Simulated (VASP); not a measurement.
Write the native input for VASP 6.6.1 that does the following.

* Task: G0W0 quasiparticle levels
* Functional: PBE
* Potentials or basis: VASP PAW PBE potentials, release 64 (Ga_d_GW, N_GW)
* Cutoff: 500 eV
* k mesh: 4 × 4 × 4
* Occupations: gaussian, width 0.01 eV
* Spin: no spin polarisation
* Dipole correction: no
* GW scheme: G0W0
* GW iterations: 1
* Cutoff of the response function: 150
* Frequency points: 48
* Empty bands: 120
* Further INCAR settings: ALGO = EVGW0; EDIFF = 1e-08; NBANDS = 129

GaN:

```
CELL_PARAMETERS angstrom
0.00000 2.10852 2.10852
2.10852 0.00000 2.10852
2.10852 2.10852 0.00000
ATOMIC_POSITIONS crystal
Ga 0.50000 0.50000 0.50000
N 0.00000 0.00000 0.00000
```

One way to write it, as run:

POSCAR

```
GaN
1.0
    0.0000000000      2.1085153689      2.1085153689
    2.1085153689      0.0000000000      2.1085153689
    2.1085153689      2.1085153689      0.0000000000
Ga N
1 1
Direct
    0.5000000000      0.5000000000      0.5000000000
    0.0000000000      0.0000000000      0.0000000000
```

INCAR.step1

```
SYSTEM = GaN
ALGO = Normal
EDIFF = 1E-8
ENCUT = 500
GGA = PE
ISMEAR = 0
LASPH = .True.
LCHARG = .False.
LREAL = .False.
LWAVE = .True.
NELM = 100
PREC = Accurate
SIGMA = 0.01
```

INCAR.step2

```
SYSTEM = GaN
ALGO = Exact
EDIFF = 1E-8
ENCUT = 500
GGA = PE
ISMEAR = 0
ISTART = 1
LASPH = .True.
LCHARG = .False.
LOPTICS = .True.
LREAL = .False.
LWAVE = .True.
NBANDS = 129
NELM = 1
PREC = Accurate
SIGMA = 0.01
```

INCAR.step3

```
SYSTEM = GaN
ALGO = EVGW0
EDIFF = 1E-8
ENCUT = 500
ENCUTGW = 150.0
GGA = PE
ISMEAR = 0
ISTART = 1
LASPH = .True.
LCHARG = .False.
LREAL = .False.
LWAVE = .False.
NBANDS = 129
NBANDSGW = 17
NELMGW = 1
NOMEGA = 48
PREC = Accurate
PRECFOCK = Fast
SIGMA = 0.01
```

KPOINTS

```
k-points
0
Gamma
  4 4 4
  0 0 0
```

Potentials or basis: VASP PAW PBE potentials, release 64 (Ga_d_GW, N_GW).

The run is started by

```bash
$ cat potpaw_PBE.64/Ga_d_GW/POTCAR potpaw_PBE.64/N_GW/POTCAR > POTCAR
$ cp INCAR.step1 INCAR
$ mpirun -np 1 vasp_std > vasp.out
$ cp INCAR.step2 INCAR
$ mpirun -np 1 vasp_std > vasp.out
$ cp INCAR.step3 INCAR
$ mpirun -np 1 vasp_std > vasp.out
```

Results of the run:

* Quasiparticle gap: 1.60 eV
* Least direct quasiparticle gap: 3.80 eV
* Band gap of the starting levels on the mesh: 0.72 eV
* Least direct gap of the starting levels on the mesh: 2.80 eV

Caveat: the k points lie up to 0.65 Å⁻¹ apart; screening cutoff and mesh are small and nothing is extrapolated, so the quasiparticle values aren't converged.

Run time: 110 s on 1 thread of Intel Xeon 8259CL (shared host), peak memory 0.22 GiB.

Follow-up:

The output of the VASP run above holds a warning:

```
Automatic setting of frequency mesh for GW failed. Frequency mesh
properly not suitable for determining QP energies. Consider
increasing number of kpoints.
```

The frequency grid, with NOMEGA = 48 and OMEGAMAX left to VASP, is too coarse for a Kohn–Sham gap of 0.72 eV. The warning speaks of k-points, but it appears when OMEGAMAX/NOMEGA is more than about half the Kohn–Sham gap, and a denser frequency grid ends it on the same k mesh.

So the calculation was run again with these lines in the INCAR, and nothing else changed:

```
NOMEGA = 96
OMEGAMAX = 30
```

The warning no longer appears. A third run, with NOMEGA = 192, tests whether that is enough.

|  | first run | second run | third run |
| --- | --- | --- | --- |
| quasiparticle gap (eV) | 1.60 | 1.59 | 1.59 |
| least direct quasiparticle gap (eV) | 3.80 | 3.77 | 3.76 |

Here the coarse grid did little harm: the three values of the gap lie within 0.01 eV, and those of the direct gap within 0.04 eV. That could only be known by checking. The k mesh, the bands and the response cutoff are unchanged, so this says nothing about their convergence.

All runs used VASP 6.6.1, the later ones in a build with local bug fixes that don't change this comparison. The second took 50 s on one core of an Intel Xeon 6975P-C, on a shared host.
